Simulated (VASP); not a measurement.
# Er3O (Pm-3m) in VASP: a series of runs

The runs below take Er3O through relaxation of cell and atoms, single point, with PBE.

Everything below comes from runs of VASP 6.6.1. Logs are shortened: lines on timing, memory, paths and dates and some standing lists are left out, and cuts for length are marked.

## 1. The cell of the first run

It takes space group Pm-3m (No. 221, cubic). The conventional cell has a = 4.437 Å, b = 4.437 Å, c = 4.437 Å, α = 90.00°, β = 90.00°, γ = 90.00°. Within 4.1 Å of Er (site symmetry 4/mmm) lie 8 Er at 3.14 Å and 4 O at 3.14 Å. O (site symmetry m-3m) has 12 Er at 3.14 Å within 4.1 Å.

The cell was generated, and may not be a known phase.

## 2. Relaxation of cell and atoms, PBE

INCAR reads:

```
PREC = Accurate
ENCUT = 600
EDIFF = 1E-7
ISMEAR = 0
SIGMA = 0.1
LREAL = False
LASPH = True
NELM = 200
ALGO = Normal
ISIF = 3
LWAVE = False
LCHARG = False
GGA = PE
IBRION = 2
NSW = 90
EDIFFG = -0.04
GGA_COMPAT = False
NELMIN = 4
LMAXMIX = 6
```

KPOINTS reads:

```
Automatic mesh
0
Gamma
  4 4 4
```

POSCAR reads:

```
Er3O
1.0
    4.4373046300      0.0000000000      0.0000000000
    0.0000000000      4.4373046300      0.0000000000
    0.0000000000      0.0000000000      4.4373046300
Er O
3 1
Direct
    0.0000000000      0.5000000000      0.5000000000
    0.5000000000      0.0000000000      0.5000000000
    0.5000000000      0.5000000000      0.0000000000
    0.0000000000      0.0000000000      0.0000000000
```

Potentials or basis: VASP PAW PBE potentials, release 64 (Er_3, O), 4f in core.

Launch:

```bash
cat potpaw_PBE.64/Er_3/POTCAR potpaw_PBE.64/O/POTCAR > POTCAR
mpirun -np 1 vasp_std > vasp.out
```

OUTCAR:

```text
PREC = Accurate
   ENCUT = 600
   EDIFF = 1E-7
   ISMEAR = 0
   LREAL = False
   LASPH = True
   NELM = 200
   ISIF = 3
   GGA = PE
   IBRION = 2
   NSW = 90
   EDIFFG = -0.04
   NELMIN = 4

 ion  position               nearest neighbor table
   1  0.000  0.500  0.500-   2 3.14   3 3.14   3 3.14   2 3.14   2 3.14   3 3.14   3 3.14   2 3.14

   2  0.500  0.000  0.500-   1 3.14   3 3.14   3 3.14   1 3.14   3 3.14   3 3.14   1 3.14   1 3.14

   3  0.500  0.500  0.000-   1 3.14   2 3.14   1 3.14   2 3.14   2 3.14   2 3.14   1 3.14   1 3.14

   4  0.000  0.000  0.000-

  LATTYP: Found a simple cubic cell.
 ALAT       =     4.4373046300

  Lattice vectors:

 A1 = (   4.4373046300,   0.0000000000,   0.0000000000)
 A2 = (   0.0000000000,   4.4373046300,   0.0000000000)
 A3 = (   0.0000000000,   0.0000000000,   4.4373046300)

Analysis of symmetry for initial positions (statically):
=====================================================================
 Subroutine PRICEL returns:
 Original cell was already a primitive cell.

 Routine SETGRP: Setting up the symmetry group for a
 simple cubic supercell.

 Subroutine GETGRP returns: Found 48 space group operations
 (whereof 48 operations were pure point group operations)
 out of a pool of 48 trial point group operations.

The static configuration has the point symmetry O_h .

Analysis of symmetry for dynamics (positions and initial velocities):
=====================================================================
 Subroutine PRICEL returns:
 Original cell was already a primitive cell.

 Routine SETGRP: Setting up the symmetry group for a
 simple cubic supercell.

 Subroutine GETGRP returns: Found 48 space group operations
 (whereof 48 operations were pure point group operations)
 out of a pool of 48 trial point group operations.

The dynamic configuration has the point symmetry O_h .

 Subroutine INISYM returns: Found 48 space group operations
 (whereof 48 operations are pure point group operations),
 and found     1 'primitive' translations

----------------------------------------------------------------------------------------

                                     Primitive cell

  volume of cell :      87.3691

  direct lattice vectors                    reciprocal lattice vectors
     4.437304630  0.000000000  0.000000000     0.225362035  0.000000000  0.000000000
     0.000000000  4.437304630  0.000000000     0.000000000  0.225362035  0.000000000
     0.000000000  0.000000000  4.437304630     0.000000000  0.000000000  0.225362035

  length of vectors
     4.437304630  4.437304630  4.437304630     0.225362035  0.225362035  0.225362035

  position of ions in fractional coordinates (direct lattice)
     0.000000000  0.500000000  0.500000000
     0.500000000  0.000000000  0.500000000
     0.500000000  0.500000000  0.000000000
     0.000000000  0.000000000  0.000000000

  ion indices of the primitive-cell ions
   primitive index   ion index
                 1           1
                 2           2
                 3           3
                 4           4

----------------------------------------------------------------------------------------

 KPOINTS: Automatic mesh

Automatic generation of k-mesh.
 Grid dimensions read from file:
 generate k-points for:    4    4    4

 Generating k-lattice:

  Cartesian coordinates                     Fractional coordinates (reciprocal lattice)
     0.056340509  0.000000000  0.000000000     0.250000000  0.000000000  0.000000000
     0.000000000  0.056340509  0.000000000     0.000000000  0.250000000  0.000000000
     0.000000000  0.000000000  0.056340509     0.000000000  0.000000000  0.250000000

  Length of vectors
     0.056340509  0.056340509  0.056340509

  Shift w.r.t. Gamma in fractional coordinates (k-lattice)
     0.000000000  0.000000000  0.000000000

 Subroutine IBZKPT returns following result:
 ===========================================

 Found     10 irreducible k-points:

 Following reciprocal coordinates:
            Coordinates               Weight
  0.000000  0.000000  0.000000      1.000000
  0.250000  0.000000  0.000000      6.000000
  0.500000  0.000000  0.000000      3.000000
  0.250000  0.250000  0.000000     12.000000
  0.500000  0.250000  0.000000     12.000000
  0.500000  0.500000  0.000000      3.000000
  0.250000  0.250000  0.250000      8.000000
  0.500000  0.250000  0.250000     12.000000
  0.500000  0.500000  0.250000      6.000000
  0.500000  0.500000  0.500000      1.000000
   k-points           NKPTS =     10   k-points in BZ     NKDIM =     10   number of bands    NBANDS=     20
   number of dos      NEDOS =    301   number of ions     NIONS =      4
   total plane-waves  NPLWV =  46656
   dimension x,y,z NGX =    36 NGY =   36 NGZ =   36
   dimension x,y,z NGXF=    72 NGYF=   72 NGZF=   72
   ions per type =               3   1
   NGX,Y,Z   is equivalent  to a cutoff of  13.49, 13.49, 13.49 a.u.
   NGXF,Y,Z  is equivalent  to a cutoff of  26.98, 26.98, 26.98 a.u.
 SYSTEM =  unknown system
   PREC   = accura    normal or accurate (medium, high low for compatibility)
   ISTART =      0    job   : 0-new  1-cont  2-samecut
   ICHARG =      2    charge: 1-file 2-atom 10-const
   ISPIN  =      1    spin polarized calculation?
   LNONCOLLINEAR =      F non collinear calculations
   LSORBIT =      F    spin-orbit coupling
   LASPH  =      T    aspherical Exc in radial PAW
   ENCUT  =  600.0 eV  44.10 Ry    6.64 a.u.   8.86  8.86  8.86*2*pi/ulx,y,z
   NELM   =    200;   NELMIN=  4; NELMDL= -5     # of ELM steps
   EDIFF  = 0.1E-06   stopping-criterion for ELM
   LREAL  =      F    real-space projection
   EDIFFG = -.4E-01   stopping-criterion for IOM
   NSW    =     90    number of steps for IOM
   IBRION =      2    ionic relax: 0-MD 1-quasi-New 2-CG
   NFREE  =      1    steps in history (QN), initial steepest desc. (CG)
   ISIF   =      3    stress and relaxation
   ISYM   =      2    0-nonsym 1-usesym 2-fastsym
   POTIM  = 0.5000    time-step for ionic-motion
   TEBEG  =    0.0;   TEEND  =   0.0 temperature during run
   PSTRESS=    0.0 pullay stress
   NELECT =      33.0000    total number of electrons
   NUPDOWN=      -1.0000    fix difference up-down
   EMIN   =  10.00;   EMAX   =-10.00  energy-range for DOS
   EFERMI =   0.00;   METHOD = LEGACY
   ISMEAR =     0;   SIGMA  =   0.10  broadening in eV -4-tet -1-fermi 0-gaus
   EFERMI_NEDOS =   21; number of points for ismear=-14 and -15
   IALGO  =     38    algorithm
   IMIX   =      4    mixing-type and parameters
     AMIX     =   0.40;   BMIX     =  1.00
     AMIX_MAG =   1.60;   BMIX_MAG =  1.00
  volume/ion in A,a.u.               =      21.84       147.40
  Fermi-wavevector in a.u.,A,eV,Ry     =   1.183387  2.236278 19.053673  1.400405
  Thomas-Fermi vector in A             =   2.319623
   LORBIT       =      0    0 simple, 1 ext, 2 COOP (PROOUT), +10 PAW based schemes
   GGA     = PE    functional components
   LHFCALC =     F    Hartree Fock is set to
   AEXX    =    0.0000 exact exchange contribution
   IVDW    =     0    specifies the selected vdW correction
   LEPSILON=     F    determine dielectric tensor
   LRPA    =     F    only Hartree local field effects (RPA)
 conjugate gradient relaxation of ions
 non-spin polarized calculation
 Gauss-broadening in eV      SIGMA  =   0.10
  energy-cutoff  :      600.00
  volume of cell :       87.37
 maximum number of plane-waves:      2968
 NGX is ok and might be reduce to    36
   NGX = 17   NGY = 17   NGZ = 17

--------------------------------------- Ionic step        1  -------------------------------------------

 number of electron      32.9999998 magnetization

 Free energy of the ion-electron system (eV)
  ---------------------------------------------------
  ext. energy  EPLUGINS =         0.00000000
  ---------------------------------------------------
  free energy    TOTEN  =       -17.87066990 eV

  energy without entropy =      -17.84781736  energy(sigma->0) =      -17.85924363

------------------------ aborting loop because EDIFF is reached ----------------------------------------

  FORCE on cell =-STRESS in cart. coord.  units (eV):
  Direction    XX          YY          ZZ          XY          YZ          ZX
  --------------------------------------------------------------------------------------
  -------------------------------------------------------------------------------------
  Total        2.4829037      2.4829037      2.4829037      0.0000000     -0.0000000     -0.0000000
  in kB       45.5315804     45.5315804     45.5315804      0.0000000     -0.0000000     -0.0000000
  external PRESSURE =      45.5315804 kB  Pullay stress =       0.0000000 kB

 VOLUME and BASIS-vectors are now :
 -----------------------------------------------------------------------------
  energy-cutoff  :      600.00
  volume of cell :       87.37
      direct lattice vectors                 reciprocal lattice vectors
     4.437304630  0.000000000  0.000000000     0.225362035  0.000000000  0.000000000
     0.000000000  4.437304630  0.000000000     0.000000000  0.225362035  0.000000000
     0.000000000  0.000000000  4.437304630     0.000000000  0.000000000  0.225362035

 POSITION                                       TOTAL-FORCE (eV/Angst)
 -----------------------------------------------------------------------------------
      0.00000      2.21865      2.21865         0.000000      0.000000      0.000000
      2.21865      0.00000      2.21865         0.000000      0.000000      0.000000
      2.21865      2.21865      0.00000         0.000000      0.000000      0.000000
      0.00000      0.00000      0.00000         0.000000      0.000000      0.000000
 -----------------------------------------------------------------------------------
    total drift:                                0.000000      0.000000      0.000000

  FREE ENERGIE OF THE ION-ELECTRON SYSTEM (eV)
  ---------------------------------------------------
  free  energy   TOTEN  =       -17.8706699004 eV

  energy  without entropy=      -17.8478173602  energy(sigma->0) =      -17.85924363

--------------------------------------- Ionic step        2  -------------------------------------------

 number of electron      33.0000005 magnetization

 E-fermi :   3.2276     XC(G=0): -10.1143

 val. band max:        3.2075649602   @ k =   0.2500   0.0000   0.0000
 cond. band min:       3.3211628123   @ k =   0.5000   0.2500   0.0000
 fundamental gap:      0.1135978521
 Fermi energy:         3.2275746219

 k-point     1 :       0.0000    0.0000    0.0000
  band No.  band energies     occupation
      1     -21.9598      2.00000
      2     -21.9598      2.00000
      3     -21.9598      2.00000
      4     -21.4970      2.00000
      5     -21.4970      2.00000
      6     -21.4970      2.00000
[... 12 lines left out ...]
     19       2.5582      2.00000
     20       2.5582      2.00000
[... 227 lines left out ...]
 POSITION                                       TOTAL-FORCE (eV/Angst)
 -----------------------------------------------------------------------------------
      0.00000      2.28509      2.28509         0.000000     -0.000000      0.000000
      2.28509      0.00000      2.28509        -0.000000     -0.000000      0.000000
      2.28509      2.28509     -0.00000        -0.000000      0.000000      0.000000
      0.00000      0.00000      0.00000        -0.000000      0.000000      0.000000
 -----------------------------------------------------------------------------------
    total drift:                                0.000000      0.000000      0.000000

  FREE ENERGIE OF THE ION-ELECTRON SYSTEM (eV)
  ---------------------------------------------------
  free  energy   TOTEN  =       -17.9709055507 eV

  energy  without entropy=      -17.9465297148  energy(sigma->0) =      -17.95871763

--------------------------------------- Ionic step        3  -------------------------------------------

 number of electron      33.0000004 magnetization

 Free energy of the ion-electron system (eV)
  ---------------------------------------------------
  ext. energy  EPLUGINS =         0.00000000
  ---------------------------------------------------
  free energy    TOTEN  =       -17.97142500 eV

  energy without entropy =      -17.94726151  energy(sigma->0) =      -17.95934326

 E-fermi :   3.2598     XC(G=0): -10.1416

 val. band max:        3.2386769256   @ k =   0.2500   0.0000   0.0000
 cond. band min:       3.3546474002   @ k =   0.5000   0.2500   0.0000
 fundamental gap:      0.1159704746
 Fermi energy:         3.2597849730

 k-point     1 :       0.0000    0.0000    0.0000
  band No.  band energies     occupation
      1     -21.9201      2.00000
      2     -21.9201      2.00000
      3     -21.9201      2.00000
      4     -21.4471      2.00000
      5     -21.4471      2.00000
      6     -21.4471      2.00000
[... 12 lines left out ...]
     19       2.5824      2.00000
     20       2.5824      2.00000
[... 227 lines left out ...]
 POSITION                                       TOTAL-FORCE (eV/Angst)
 -----------------------------------------------------------------------------------
      0.00000      2.28033      2.28033         0.000000      0.000000      0.000000
      2.28033      0.00000      2.28033        -0.000000     -0.000000      0.000000
      2.28033      2.28033     -0.00000        -0.000000      0.000000      0.000000
      0.00000      0.00000      0.00000        -0.000000      0.000000      0.000000
 -----------------------------------------------------------------------------------
    total drift:                                0.000000      0.000000      0.000000

  FREE ENERGIE OF THE ION-ELECTRON SYSTEM (eV)
  ---------------------------------------------------
  free  energy   TOTEN  =       -17.9714250035 eV

  energy  without entropy=      -17.9472615129  energy(sigma->0) =      -17.95934326

 reached required accuracy - stopping structural energy minimisation
```

Run time: 58 s. Hardware: 1 thread of Intel Xeon Platinum 8488C (Sapphire Rapids), shared host; peak memory 0.22 GiB.

Results:

- Free energy: -17.9714 eV
- Relaxed volume: 23.72 Å³/atom
- Relaxed cell: a = 4.561 Å, b = 4.561 Å, c = 4.561 Å, α = 90.00°, β = 90.00°, γ = 90.00°
- Space group after relaxing (to 0.1 Å): Pm-3m (No. 221)
- Energy gained by relaxing: 25.2 meV/atom
- Ionic steps: 3
- Pressure after relaxing: 0.0 GPa

The path:
| step | energy change (eV) | largest force (eV/Å) | pressure (GPa) | volume (Å³) |
| --- | --- | --- | --- | --- |
| 1 | 0.0000 | 0.0000 | 4.55 | 87.37 |
| 2 | -0.1002 | 0.0000 | -0.29 | 95.46 |
| 3 | -0.1008 | 0.0000 | 0.01 | 94.86 |

Final structure:
```
CELL_PARAMETERS angstrom
4.56067 0.00000 0.00000
0.00000 4.56067 0.00000
0.00000 0.00000 4.56067
ATOMIC_POSITIONS crystal
Er 0.00000 0.50000 0.50000
Er 0.50000 0.00000 0.50000
Er 0.50000 0.50000 0.00000
O 0.00000 0.00000 0.00000
```

Caveat: the highest band isn't always empty, so the run may have too few bands; spin-orbit coupling is left out, which moves the levels of the heavy elements; the 4f electrons are frozen in the core, so they carry no moment and show no levels; the run has no spin polarisation.

## 3. Single point, PBE

This run uses another cell than the first one, of 23.30 Å³/atom.

INCAR reads:

```
ALGO     = Normal         # electronic algorithm
EDIFF    = 1E-6           # SCF threshold, eV
ENCUT    = 600            # plane-wave cutoff, eV
GGA      = PE             # functional
GGA_COMPAT= False        
ISIF     = 2              # what is computed and relaxed
ISMEAR   = 0              # smearing method
LASPH    = True           # aspherical terms in the spheres
LCHARG   = False          # write CHGCAR
LMAXMIX  = 6              # l up to which the mixer works
LREAL    = False          # projectors in reciprocal space
LWAVE    = False          # write WAVECAR
NBANDS   = 24             # bands
NELM     = 200            # most SCF steps
PREC     = Accurate       # precision mode
SIGMA    = 0.1            # smearing width, eV
```

KPOINTS reads:

```
k-points
0
Gamma
  10 10 10
```

POSCAR reads:

```
Er3O
1.0
    4.5339024304      0.0000000000      0.0000000000
    0.0000000000      4.5339024304      0.0000000000
    0.0000000000      0.0000000000      4.5339024304
Er O
3 1
Direct
    0.0000000000      0.5000000000      0.5000000000
    0.5000000000      0.0000000000      0.5000000000
    0.5000000000      0.5000000000      0.0000000000
    0.0000000000      0.0000000000      0.0000000000
```

Potentials or basis: VASP PAW PBE potentials, release 64 (Er_3, O), 4f in core.

Launch:

```bash
cat potpaw_PBE.64/Er_3/POTCAR potpaw_PBE.64/O/POTCAR > POTCAR
mpirun -np 1 vasp_std > vasp.out
```

Wall time 1.9 min (1 thread of Intel Xeon Platinum 8488C (Sapphire Rapids), shared host); peak memory 0.28 GiB.

The run converged. Its results:

| Item | Value |
| --- | --- |
| Free energy | -17.9424 eV |
| Pressure | 0.5 GPa |
| Band gap on the k mesh | zero (an odd number of electrons rules out a gap without spin polarisation) |

Levels at points of the mesh, in eV from the Fermi level:
| k point | band 14 | band 15 | band 16 | band 17 | band 18 | band 19 |
| --- | --- | --- | --- | --- | --- | --- |
| (0.00, 0.00, 0.00) | -2.82 | -1.75 | -1.19 | -1.19 | -0.74 | -0.74 |
| (0.50, 0.00, 0.00) | -2.28 | -0.95 | -0.27 | 0.37 | 0.69 | 1.58 |
| (0.50, 0.50, 0.00) | -1.01 | -0.36 | -0.36 | 0.45 | 1.25 | 1.57 |
| (0.50, 0.50, 0.50) | -1.99 | -1.99 | -1.99 | -0.33 | 1.75 | 1.75 |

Caveat: spin-orbit coupling is left out, which moves the levels of the heavy elements; the 4f electrons are frozen in the core, so they carry no moment and show no levels; an odd number of electrons without spin polarisation forces a metal; a magnetic or distorted state may lie lower; the run has no spin polarisation. Spin polarisation is off, so any magnetic state and its effect on volume and gap are missing.

(Continued in part 2 of 2.)

A closer look at the VASP input:

There is a warning in the output of one of the VASP runs behind these results (step 2: Er3O, PBE, 4×4×4 mesh):

```
Your highest band is occupied at some k-points! Unless you are
performing a calculation for an insulator or semiconductor, without
unoccupied bands, you have included TOO FEW BANDS!! Please increase
the parameter NBANDS in file INCAR to ensure that the highest band
is unoccupied at all k-points. It is always recommended to include
a few unoccupied bands to accelerate the convergence of
molecular-dynamics runs (even for insulators or semiconductors),
since the presence of unoccupied bands improves wavefunction
prediction and helps to suppress 'band-crossings'.
```

With 20 bands the highest one wasn't always empty. A run without an empty band can't tell whether further states should be occupied, and if they should, its results are off.

The run was repeated with this line in the INCAR, and nothing else changed:

```
NBANDS = 28
```

The warning no longer appears.

|  | first run | second run |
| --- | --- | --- |
| energy per atom, σ → 0 (eV) | -4.4898 | -4.4898 |
| relaxed volume per atom (Å³) | 23.72 | 23.72 |
| relaxed length of the first cell vector (Å) | 4.561 | 4.561 |

Here the values hardly move, which could only be known by checking.

Both runs used VASP 6.6.1, the later one in a build with local bug fixes that don't change this comparison. The second took 91 s on one core of an Intel Xeon Platinum 8375C, on a shared host.
